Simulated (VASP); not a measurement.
# HoBi: structure and properties in VASP, part 11 of 11

Aim: relax HoBi with LDA + U, compute its properties on that cell and hold them against experiment. A warning ahead: between some runs the electronic state changes, as is said there, so values from before and after such a change belong to different solutions. The start is a cell from a database of measured crystal structures.

VASP 6.6.1, plane waves and PAW; the level of theory is named at each step.

Still holding for the runs below: DFT+U on an f shell has many metastable occupations, and no search among them was made; in a cell of high symmetry a shell can also be held partly filled, which no real ion shows.

So far, moment of the cell, from the last line of the log (μB): step 2 (magnetic start: ferromagnetic) 3.69; step 8 (density, ELF and potential (LDA + U)) 3.72; step 9 (bands along the symmetry lines (LDA + U)) 3.73; step 10 (total and projected DOS (LDA + U)) 3.97; step 11 (independent-particle dielectric function (LDA + U)) 3.77. The relaxed cell has a = 6.235 Å (conventional setting).

## (13) A single point (LDA + U) with a changed input

Level of this step: LDA, DFT+U (Ho f 5 eV), spin-polarised from a ferromagnetic start; plane waves and PAW (Ho, Bi_d) (VASP).

A single point gives energy, forces and stress at these settings. Some settings are moved from the usual, to see what they do.

Input file INCAR:

```
SYSTEM = HoBi
PREC = Accurate
ENCUT = 450
EDIFF = 1E-06
NELM = 150
ISMEAR = 1
SIGMA = 0.2
LREAL = .FALSE.
ALGO = Normal
GGA = CA
NBANDS = 28
ISPIN = 2
MAGMOM = 3.636 0.009
LDAU = .TRUE.
LDAUTYPE = 2
LDAUL = 3 -1
LDAUU = 5 0
LDAUJ = 0 0
LDAUPRINT = 1
LASPH = .TRUE.
LMAXMIX = 6
AMIX = 0.2
BMIX = 1E-04
AMIX_MAG = 0.8
BMIX_MAG = 1E-04
LORBIT = 11
LWAVE = .FALSE.
LCHARG = .FALSE.
KPAR = 4
ISIF = 2
KSPACING = 0.4
NELECT = 35
```

Input file POSCAR:

```
HoBi
1.0
    0.0000000000      3.1174745132      3.1174745132
    3.1174745132      0.0000000000      3.1174745132
    3.1174745132      3.1174745132      0.0000000000
Ho Bi
1 1
Direct
    0.0000000000      0.0000000000      0.0000000000
    0.5000000000      0.5000000000      0.5000000000
```

Potentials, in the order of the species: Ho and Bi_d (PBE family, release 64).

The run is started by

```sh
> mpirun -np 4 vasp_std
```

Output:

```text
[banner, memory and clock lines left out]
running    4 mpi-ranks, on    1 nodes
 distrk:  each k-point on    1 cores,    4 groups
 distr:  one band on    1 cores,    1 groups

 POSCAR found type information on POSCAR HoBi
 POSCAR found :  2 types and       2 ions
 [... a notice as in an earlier step ...]

 LDA part: xc-table for (Slater(with rela. corr.)+CA(PZ))
 , standard interpolation
 INCAR ok, starting setup
 POSCAR ok, starting setup
 FFT: planning ... GRIDC
 FFT: planning ... GRID_SOFT
 FFT: planning ... GRID
 WAVECAR not read
 entering main loop
       N       E                     dE             d eps       ncg     rms          rms(c)
DAV:   1     0.255879435102E+03    0.25588E+03   -0.13443E+04  1568   0.559E+03
DAV:   2     0.272072576715E+02   -0.22867E+03   -0.21490E+03  1408   0.623E+02
DAV:   3    -0.804130884812E+01   -0.35249E+02   -0.33924E+02  1428   0.144E+02
DAV:   4    -0.115670608301E+02   -0.35258E+01   -0.34736E+01  2068   0.415E+01
DAV:   5    -0.120006576373E+02   -0.43360E+00   -0.43120E+00  1972   0.134E+01BRMIX: very serious problems
 the old and the new charge density differ
 old charge density:    36.00000 new   35.00000
BRMIX: very serious problems
 the old and the new charge density differ
 old charge density:    36.00000 new   35.00000
BRMIX: very serious problems
 the old and the new charge density differ
 old charge density:    36.00000 new   35.00000
BRMIX: very serious problems
 the old and the new charge density differ
 old charge density:    36.00000 new   35.00000
    0.363E+01
DAV:   6    -0.219735318446E+02   -0.99729E+01   -0.51273E+01  1588   0.147E+02    0.929E+01
DAV:   7    -0.121987201116E+02    0.97748E+01   -0.17974E+01  1488   0.642E+01    0.350E+01
DAV:   8    -0.130423674266E+02   -0.84365E+00   -0.30655E+00  2080   0.230E+01    0.315E+01
DAV:   9    -0.137109468014E+02   -0.66858E+00   -0.11931E+00  1640   0.216E+01    0.267E+01
DAV:  10    -0.127383198584E+02    0.97263E+00   -0.11904E+00  1744   0.237E+01    0.376E+01
DAV:  11    -0.127563099550E+02   -0.17990E-01   -0.15661E-01  1788   0.256E+00    0.354E+01
DAV:  12    -0.894643507136E+01    0.38099E+01   -0.46771E-01  1744   0.165E+01    0.428E+01
DAV:  13    -0.123378155707E+02   -0.33914E+01   -0.37992E-01  1736   0.104E+01    0.246E+01
DAV:  14    -0.143867660094E+02   -0.20490E+01   -0.24377E+01  1732   0.255E+01    0.985E+00
DAV:  15    -0.154417989281E+02   -0.10550E+01   -0.78027E+00  1628   0.188E+01    0.138E+01
DAV:  16    -0.153604335012E+02    0.81365E-01   -0.26091E-01  1868   0.105E+01    0.902E+00
DAV:  17    -0.144461286738E+02    0.91430E+00   -0.38872E-01  1676   0.163E+01    0.105E+01
DAV:  18    -0.143464395044E+02    0.99689E-01   -0.94013E-02  1848   0.192E+00    0.123E+01
DAV:  19    -0.138936844608E+02    0.45276E+00   -0.15037E-02  2008   0.227E+00    0.181E+01
DAV:  20    -0.138915598578E+02    0.21246E-02   -0.30021E-03  1720   0.251E-01    0.190E+01
DAV:  21    -0.136792396481E+02    0.21232E+00   -0.55868E-03  1724   0.167E+00    0.209E+01
DAV:  22    -0.136541375867E+02    0.25102E-01   -0.11455E-03  1972   0.180E-01    0.216E+01
DAV:  23    -0.145213111116E+02   -0.86717E+00   -0.28911E-02  1596   0.371E+00    0.192E+01
DAV:  24    -0.142986700631E+02    0.22264E+00   -0.48253E-03  2020   0.997E-01    0.177E+01
DAV:  25    -0.147494446884E+02   -0.45077E+00   -0.77397E-03  1628   0.199E+00    0.167E+01
DAV:  26    -0.148023355618E+02   -0.52891E-01   -0.14552E-03  2036   0.365E-01    0.163E+01
DAV:  27    -0.146734605473E+02    0.12888E+00   -0.94325E-03  1576   0.236E+00    0.207E+01
DAV:  28    -0.147913242341E+02   -0.11786E+00   -0.12946E-03  1980   0.536E-01    0.208E+01
DAV:  29    -0.152292943650E+02   -0.43797E+00   -0.63909E-03  1524   0.190E+00    0.194E+01
DAV:  30    -0.157026402125E+02   -0.47335E+00   -0.14765E-02  1716   0.299E+00    0.167E+01
DAV:  31    -0.161095659106E+02   -0.40693E+00   -0.22343E-02  1636   0.470E+00    0.153E+01
DAV:  32    -0.161648154663E+02   -0.55250E-01   -0.35708E-02  1660   0.459E+00    0.150E+01
DAV:  33    -0.161746831405E+02   -0.98677E-02   -0.95645E-03  1972   0.788E-01    0.169E+01
DAV:  34    -0.161979622444E+02   -0.23279E-01   -0.51870E-03  1772   0.149E+00    0.177E+01
DAV:  35    -0.161786495443E+02    0.19313E-01   -0.46771E-03  1572   0.160E+00    0.177E+01
[...]
DAV:  62    -0.161535943626E+02   -0.31612E-03   -0.94808E-04  2044   0.201E-01    0.220E+00
DAV:  63    -0.161536869336E+02   -0.92571E-04   -0.43476E-05  1984   0.599E-02    0.225E+00
DAV:  64    -0.161543750141E+02   -0.68808E-03   -0.39930E-04  1604   0.423E-01    0.371E+00
DAV:  65    -0.161531192286E+02    0.12558E-02   -0.10441E-03  1576   0.713E-01    0.537E+00
DAV:  66    -0.161523330621E+02    0.78617E-03   -0.23116E-03  1604   0.963E-01    0.522E+00
DAV:  67    -0.161524249529E+02   -0.91891E-04   -0.21704E-03  1956   0.764E-01    0.347E+00
DAV:  68    -0.161525735626E+02   -0.14861E-03   -0.42587E-04  2076   0.267E-01    0.302E+00
DAV:  69    -0.161524169698E+02    0.15659E-03   -0.26552E-04  1716   0.327E-01    0.901E-01
DAV:  70    -0.161524459075E+02   -0.28938E-04   -0.30490E-05  1784   0.935E-02    0.100E+00
DAV:  71    -0.161524033989E+02    0.42509E-04   -0.85925E-05  1532   0.197E-01    0.580E-01
DAV:  72    -0.161524008595E+02    0.25395E-05   -0.64628E-05  2168   0.110E-01    0.539E-02
DAV:  73    -0.161524013551E+02   -0.49569E-06   -0.43209E-06  1328   0.929E-03
   1 F= -.16152401E+02 E0= -.16150103E+02  d E =-.689618E-02  mag=     4.0357
```

Run time: 30 s. Hardware: 4 MPI ranks of Intel Xeon 6975P-C (Granite Rapids), shared host; peak memory 0.74 GiB; 1.7 min of CPU time.

Parts of OUTCAR (step 13):

```text
NELECT = 35

 ion  position               nearest neighbor table
   1  0.000  0.000  0.000-   2 3.12   2 3.12   2 3.12   2 3.12   2 3.12   2 3.12
   2  0.500  0.500  0.500-   1 3.12   1 3.12   1 3.12   1 3.12   1 3.12   1 3.12

atom =   1  type =  1  l = 3

 onsite density matrix

spin component  1

  0.9938 -0.0000  0.0004 -0.0000  0.0000 -0.0000  0.0000
 -0.0000  0.9941  0.0000 -0.0000 -0.0000  0.0000  0.0000
  0.0004  0.0000  0.9936 -0.0000  0.0000 -0.0000 -0.0000
 -0.0000 -0.0000 -0.0000  0.9941  0.0000 -0.0000  0.0000
  0.0000 -0.0000  0.0000  0.0000  0.9936 -0.0000 -0.0004
 -0.0000  0.0000 -0.0000 -0.0000 -0.0000  0.9933 -0.0000
  0.0000  0.0000 -0.0000  0.0000 -0.0004 -0.0000  0.9938

spin component  2

  0.3810 -0.0000 -0.4721 -0.0000  0.0000 -0.0000  0.0000
 -0.0000  0.0009  0.0000 -0.0000 -0.0000  0.0000  0.0000
 -0.4721  0.0000  0.6248 -0.0000  0.0000 -0.0000 -0.0000
 -0.0000 -0.0000 -0.0000  0.0154  0.0000 -0.0000  0.0000
  0.0000 -0.0000  0.0000  0.0000  0.6248 -0.0000  0.4721
 -0.0000  0.0000 -0.0000 -0.0000 -0.0000  0.9905  0.0000
  0.0000  0.0000 -0.0000  0.0000  0.4721  0.0000  0.3810

 occupancies and eigenvectors

  o =  0.0009  v =  0.0000  0.0000  0.0000  0.0000  0.0000  0.0000  0.0000  0.0000  1.0000  0.0000  0.0000  0.0000  0.0000 -0.0000      0.0000  0.0000  0.0000  0.0000  0.0000  0.0000  0.0000  0.0000  0.0000  0.0000  0.0000  0.0000  0.0000  0.0000
  o =  0.0154  v =  0.0000  0.0000  0.0000  0.0000  0.0000  0.0000  0.0000  0.7906 -0.0000  0.6124  0.0000  0.0002  0.0000 -0.0003      0.0000  0.0000  0.0000  0.0000  0.0000  0.0000  0.0000  0.0000  0.0000  0.0000  0.0000  0.0000  0.0000  0.0000
  o =  0.0154  v =  0.0000  0.0000  0.0000  0.0000  0.0000  0.0000  0.0000 -0.0003 -0.0000 -0.0002  0.0000  0.6124 -0.0000 -0.7906      0.0000  0.0000  0.0000  0.0000  0.0000  0.0000  0.0000  0.0000  0.0000  0.0000  0.0000  0.0000  0.0000  0.0000
  o =  0.0154  v =  0.0000  0.0000  0.0000  0.0000  0.0000  0.0000  0.0000 -0.0000 -0.0000 -0.0000  1.0000 -0.0000  0.0000  0.0000      0.0000  0.0000  0.0000  0.0000  0.0000  0.0000  0.0000  0.0000  0.0000  0.0000  0.0000  0.0000  0.0000  0.0000
  o =  0.9905  v =  0.0000  0.0000  0.0000  0.0000  0.0000  0.0000  0.0000 -0.0000  0.0000 -0.0000  0.0000  0.0000  1.0000  0.0000      0.0000  0.0000  0.0000  0.0000  0.0000  0.0000  0.0000  0.0000  0.0000  0.0000  0.0000  0.0000  0.0000  0.0000
  o =  0.9905  v =  0.0000  0.0000  0.0000  0.0000  0.0000  0.0000  0.0000  0.0000 -0.0000 -0.0000  0.0000 -0.7906  0.0000 -0.6124      0.0000  0.0000  0.0000  0.0000  0.0000  0.0000  0.0000  0.0000  0.0000  0.0000  0.0000  0.0000  0.0000  0.0000
  o =  0.9905  v =  0.0000  0.0000  0.0000  0.0000  0.0000  0.0000  0.0000  0.6124  0.0000 -0.7906  0.0000  0.0000  0.0000  0.0000      0.0000  0.0000  0.0000  0.0000  0.0000  0.0000  0.0000  0.0000  0.0000  0.0000  0.0000  0.0000  0.0000  0.0000
  o =  0.9933  v =  0.0000 -0.0000 -0.0000  0.0000  0.0000 -1.0000  0.0000  0.0000  0.0000  0.0000  0.0000  0.0000  0.0000  0.0000      0.0000  0.0000  0.0000  0.0000  0.0000  0.0000  0.0000  0.0000  0.0000  0.0000  0.0000  0.0000  0.0000  0.0000
  o =  0.9933  v = -0.6124  0.0000  0.7906  0.0000  0.0005 -0.0000  0.0004  0.0000  0.0000  0.0000  0.0000  0.0000  0.0000  0.0000      0.0000  0.0000  0.0000  0.0000  0.0000  0.0000  0.0000  0.0000  0.0000  0.0000  0.0000  0.0000  0.0000  0.0000
  o =  0.9933  v =  0.0004  0.0000 -0.0005 -0.0000  0.7906  0.0000  0.6124  0.0000  0.0000  0.0000  0.0000  0.0000  0.0000  0.0000      0.0000  0.0000  0.0000  0.0000  0.0000  0.0000  0.0000  0.0000  0.0000  0.0000  0.0000  0.0000  0.0000  0.0000
  o =  0.9941  v =  0.7906  0.0000  0.6124  0.0000  0.0000 -0.0000 -0.0000  0.0000  0.0000  0.0000  0.0000  0.0000  0.0000  0.0000      0.0000  0.0000  0.0000  0.0000  0.0000  0.0000  0.0000  0.0000  0.0000  0.0000  0.0000  0.0000  0.0000  0.0000
  o =  0.9941  v = -0.0000  0.0000 -0.0000 -0.0000  0.6124  0.0000 -0.7906  0.0000  0.0000  0.0000  0.0000  0.0000  0.0000  0.0000      0.0000  0.0000  0.0000  0.0000  0.0000  0.0000  0.0000  0.0000  0.0000  0.0000  0.0000  0.0000  0.0000  0.0000
  o =  0.9941  v =  0.0000 -0.0000  0.0000 -1.0000 -0.0000 -0.0000  0.0000  0.0000  0.0000  0.0000  0.0000  0.0000  0.0000  0.0000      0.0000  0.0000  0.0000  0.0000  0.0000  0.0000  0.0000  0.0000  0.0000  0.0000  0.0000  0.0000  0.0000  0.0000
  o =  0.9941  v =  0.0000 -1.0000  0.0000  0.0000  0.0000  0.0000 -0.0000  0.0000  0.0000  0.0000  0.0000  0.0000  0.0000  0.0000      0.0000  0.0000  0.0000  0.0000  0.0000  0.0000  0.0000  0.0000  0.0000  0.0000  0.0000  0.0000  0.0000  0.0000

 E-fermi :   3.9174

 spin component 1
 k-point     1 :       0.0000    0.0000    0.0000
  band No.  band energies     occupation
    ...
     13      -3.6042      1.00000
     14      -3.4160      1.00000
     15      -2.7413      1.00000
     16      -2.7413      1.00000
     17      -2.7413      1.00000
     18       5.9741     -0.00000
     19       5.9741     -0.00000
     20       5.9741     -0.00000
     21       6.2527     -0.00000
     22       6.2527     -0.00000
    ...

 k-point     2 :       0.2000    0.0000    0.0000
  band No.  band energies     occupation
    ...
     14      -3.4131      1.00000
     15      -2.7454      1.00000
     16      -2.7454      1.00000
     17      -2.7409      1.00000
     18       3.1860      1.00000
     19       4.3805     -0.00254
     20       4.3805     -0.00254
     21       6.6465     -0.00000
     22       6.7333     -0.00000
     23       6.7333     -0.00000
    ...

  Total       -8.5956530     -8.5956530     -8.5956530      0.0000000     -0.0000000      0.0000000
  in kB     -227.2745078   -227.2745078   -227.2745078      0.0000000     -0.0000000      0.0000000
  external PRESSURE =    -227.2745078 kB  Pullay stress =       0.0000000 kB

 POSITION                                       TOTAL-FORCE (eV/Angst)
 -----------------------------------------------------------------------------------
      0.00000      0.00000      0.00000        -0.000000     -0.000000     -0.000000
      3.11747      3.11747      3.11747         0.000000      0.000000      0.000000
 -----------------------------------------------------------------------------------
    total drift:                                0.000000     -0.000000     -0.000000

  FREE ENERGIE OF THE ION-ELECTRON SYSTEM (eV)
  ---------------------------------------------------
  free  energy   TOTEN  =       -16.1524013551 eV

  energy  without entropy=      -16.1455051764  energy(sigma->0) =      -16.15010263

 magnetization (x)
# of ion       s       p       d       f       tot
--------------------------------------------------
    1        0.003  -0.027   0.032   3.937   3.944
    2       -0.002   0.002   0.001   0.000   0.001
--------------------------------------------------
tot          0.002  -0.025   0.032   3.937   3.945

[... 6 parts as in an earlier step ...]

[... 15 further parts left out ...]
```

The run converged; its settings lie outside those of the reference runs, so its numbers are set aside.

Settings moved from the usual: KSPACING = 0.4 and NELECT = 35.0.

NELECT differs from the neutral count, so the cell is charged against a uniform background: another system, not a numerical setting. The mesh holds 10 irreducible points against 10.

## (14) What came out

```
relaxed volume                            : 30.30 Å³/atom
relaxed conventional cell a, b, c         : 6.235, 6.235, 6.235 Å
space group after relaxing, within 0.02 Å : Fm-3m (No. 225)
moment of the cell (8×8×8 mesh)           : 3.97 μB
largest site moment (8×8×8 mesh)          : 3.88 μB on Ho1
band gap                                  : none, a metal
DOS at the Fermi level                    : 0.390 states/eV/cell
highest zone-centre mode                  : 116 cm⁻¹
```

In words: Between some runs the electronic state changed, so values from before and after such a change don't describe one solution. Each value belongs to the state of the run that gave it; which state is the ground state of this level was not settled, though the lowest energy at equal settings points to it. Against the listed cell the volume lies +0.3 %. Of 2 collinear starts at LDA + U that converged (1 did not), the lowest ends ferromagnetic, by a margin too small to settle the order; experiment finds antiferromagnetic order below 5.7 K (arxiv:1309.1113). Bands along the symmetry lines (LDA + U), spin up: Of the bands kept, 3 cross the Fermi level on this path. Bands along the symmetry lines (LDA + U), spin down: Of the bands kept, 2 cross the Fermi level on this path. Zone-centre phonons (LDA + U): The highest mode in this list at Γ, 116.2 cm⁻¹, has its largest share on Ho (55 % of the kinetic energy). Spin-orbit coupling is left out, and with elements this heavy it would split and shift bands near the Fermi level. The k-sampling is coarse for a metal, so the Fermi level, moments, pressures and the shape of the cell carry errors. Only a few collinear orders were tried, on the cell as listed. The runs after the search are ferromagnetic, while the crystal orders antiferromagnetically, so what depends on the order belongs to another state. Modes at Γ alone can't show that the crystal is stable at other wave vectors. No search among competing phases was made, and a listed structure need not be the one stable at ambient conditions. All values are for a static lattice at zero temperature.

Comparison with the measured values:

| quantity | measured | LDA, DFT+U |
| --- | --- | --- |
| lattice constant a (Å) | 6.229 | 6.235 (+0.1 %) |

Measured values from arxiv:1309.1113 (2013).

Verdict: The lattice constant a is off by +0.1 %. The sample is antiferromagnetic and the order used is not, so the match is not graded. Zero-point motion and thermal expansion are not in the computed lattice constants.

[Lines on the potential files, build, host, timing and source positions are cut from VASP's logs without a mark.]

[Logs are printed without paths, hosts, clocks, repeated set-up lines and the standing remarks that a program may print on its own settings, such as how far it seeks lower states.]

[Hosts, paths, dates, database ids (printed as entryN), source tags and the programs' standing remarks are cut or masked in the printed files.]

[A measured line is paired with the nearest computed mode of its activity, which favours agreement.]

[In band tables of VASP the shares of atoms and orbitals are scaled to a sum of 1 inside the atoms' spheres.]
